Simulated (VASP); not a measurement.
Crystal: BN.

```xyz
2
Lattice="0.0000 1.7458 1.7458 1.7458 0.0000 1.7458 1.7458 1.7458 0.0000" Properties=species:S:1:pos:R:3 pbc="T T T"
B     0.0000    0.0000    0.0000
N     1.7458    1.7458    1.7458
```

Base run:

```yaml
Program: VASP 6.6.1
Functional: PBE
Potentials_or_basis: VASP PAW PBE potentials, release 64 (B, N)
Cutoff: 520 eV
k_mesh: 10 × 10 × 10
Occupations: gaussian, width 0.01 eV
Spin: no spin polarisation
```

Its results: band gap on the k mesh 1.34 eV (least direct gap 5.85 eV); electronic dielectric tensor (diagonal) 8.70.

Q: The run is repeated on the same cell with these changes: functional from PBE to r2SCAN. What comes out?

A: Band gap on the k mesh 1.47 eV (least direct gap 6.51 eV); electronic dielectric tensor (diagonal) 8.06.

A k mesh can miss the band edges.

Cost: of two timed runs behind this (inputs of 2 atoms), the shorter took 34 s of wall time and the longer 17 min, on one MPI rank of Intel Xeon Platinum 8375C (Ice Lake). The hosts were shared with other jobs, which can slow a run.

A second look at the settings:

There is a warning in the output of one of the VASP runs behind these results (BN, r2SCAN, 10×10×10 mesh):

```
One or more components of EFIELD_PEAD are too large for comfort. In
all probability, you are too near to the onset of Zener tunneling.
Possible SOLUTIONS:
) Choose a smaller electric field.
) Use a less dense grid of k-points.
```

The finite field is too strong for this gap and k mesh. Near the onset of Zener tunnelling the polarised state is no longer stable, and the response needn't be linear. A weaker field also needs a tight EDIFF, as the signal shrinks with it.

The run was repeated with this line in the INCAR, all else as before:

```
EFIELD_PEAD = 0.002 0.002 0.002
```

The warning no longer appears.

|  | first run | second run |
| --- | --- | --- |
| electronic dielectric constant, mean of the diagonal | 8.06 | 7.94 |
| largest Born charge in size, mean of the diagonal (e) | 3.90 | 3.80 |

With the change the largest Born charge falls by 0.10 e and the dielectric constant falls by 0.12 (1.5 %). The weaker field's signal is nearer the noise of the electronic convergence, so the difference is a guide to the uncertainty rather than a correction.

Both runs used VASP 6.6.1, the later one in a build with local bug fixes that don't change this comparison. The second took 5.2 min on one core of an Intel Xeon 6975P-C, on a shared host.

The runs were launched with:

```sh
cat potpaw_PBE.64/B/POTCAR potpaw_PBE.64/N/POTCAR > POTCAR
mpirun -np 1 vasp_std > vasp.out
```
